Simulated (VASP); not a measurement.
MgO2: single point with PBE

The system is MgO2.

```
Mg O
1.0
    -2.15396    2.15396    2.62962
     2.15396   -2.15396    2.62962
     2.15396    2.15396   -2.62962
Mg O
2 4
Direct
  0.25000 0.25000 0.00000
  0.75000 0.75000 0.00000
  0.12124 0.62124 0.74249
  0.62124 0.87876 0.50000
  0.87876 0.37876 0.25751
  0.37876 0.12124 0.50000
```

This cell differs from its parent crystal: volume scaled by 0.91, then relaxed in part.

| Item | Value |
| --- | --- |
| Program | VASP 6.6.1 |
| Task | single point |
| Functional | PBE |
| Potentials or basis | VASP PAW PBE potentials, release 64 (Mg_sv, O) |
| Cutoff | 600 eV |
| k mesh | 8 × 8 × 8 |
| Occupations | gaussian, width 0.02 eV |
| Spin | no spin polarisation |
| Dipole correction | no |
| Further INCAR settings | ALGO = Normal; EDIFF = 1e-06; NBANDS = 31 |

```json
{"Pressure": "16.2 GPa", "Largest force": "0.142 eV/Å", "Band gap on the k mesh": "2.96 eV, indirect (least direct gap 3.83 eV)"}
```

Forces in eV/Å, atoms in the order of the input:
```
Mg   0.000  0.000  0.000
Mg   0.000  0.000  0.000
O    0.101  0.101  0.000
O   -0.101  0.101  0.000
O   -0.101 -0.101  0.000
O    0.101 -0.101  0.000
```

Stress tensor (GPa, compression positive):
```
16.41  0.00  0.00
 0.00 16.41  0.00
 0.00  0.00 15.65
```

Levels at points of the mesh, in eV from the valence-band top:
| k point | band 18 | band 19 | band 20 | band 21 | band 22 | band 23 | band 24 | band 25 | band 26 | band 27 |
| --- | --- | --- | --- | --- | --- | --- | --- | --- | --- | --- |
| (0.00, 0.00, 0.00) | -4.37 | -4.24 | -2.90 | -2.90 | -0.31 | 4.28 | 4.28 | 5.48 | 10.46 | 10.46 |
| (0.50, 0.00, 0.00) | -4.37 | -2.18 | -2.18 | -1.87 | -1.87 | 3.19 | 3.19 | 8.57 | 8.57 | 11.23 |
| (0.50, 0.50, 0.00) | -3.88 | -3.44 | -2.11 | -1.83 | -1.29 | 3.79 | 4.16 | 8.21 | 8.41 | 9.55 |
| (0.50, 0.50, 0.50) | -5.53 | -3.60 | -1.32 | -1.32 | 0.00 | 4.03 | 4.03 | 9.93 | 10.17 | 10.81 |

Wall time 81 s on 1 thread of AMD EPYC 9R45 (Zen 5), with other jobs on the host, peak memory 0.19 GiB.

Caveat: the cutoff is under 1.25 times the usual one of these potentials, so pressure, stress and relaxed cells hold a basis-set (Pulay) error. A k mesh can miss the band edges.

A second look at the settings:

A setting needs another look in the VASP run above. ENCUT = 600 eV leaves little margin over the default cutoff (ENMAX) of the Mg_sv potential. An incomplete basis shows most in the stress, where it acts as a false pressure (Pulay stress), and so also in a relaxed cell. The usual choice for stresses is about 1.3 times the largest ENMAX.

So the calculation was run again with this line in the INCAR, and nothing else changed:

```
ENCUT = 650
```

|  | first run | second run |
| --- | --- | --- |
| pressure (GPa) | 16.16 | 15.83 |
| gap on the k mesh (eV) | 2.96 | 2.96 |
| largest force on an atom (eV/Å) | 0.142 | 0.134 |

With the change the pressure falls by 0.33 GPa. As far as this setting goes, the second run's values are the better ones. The other settings and the input cell are as before, and weren't tested.

Both runs used VASP 6.6.1, the later one in a build with local bug fixes that don't change this comparison. The second took 59 s on one core of an Intel Xeon 6975P-C, on a shared host.

The run was started with:

```sh
cat potpaw_PBE.64/Mg_sv/POTCAR potpaw_PBE.64/O/POTCAR > POTCAR
mpirun -np 1 vasp_std > vasp.out
```
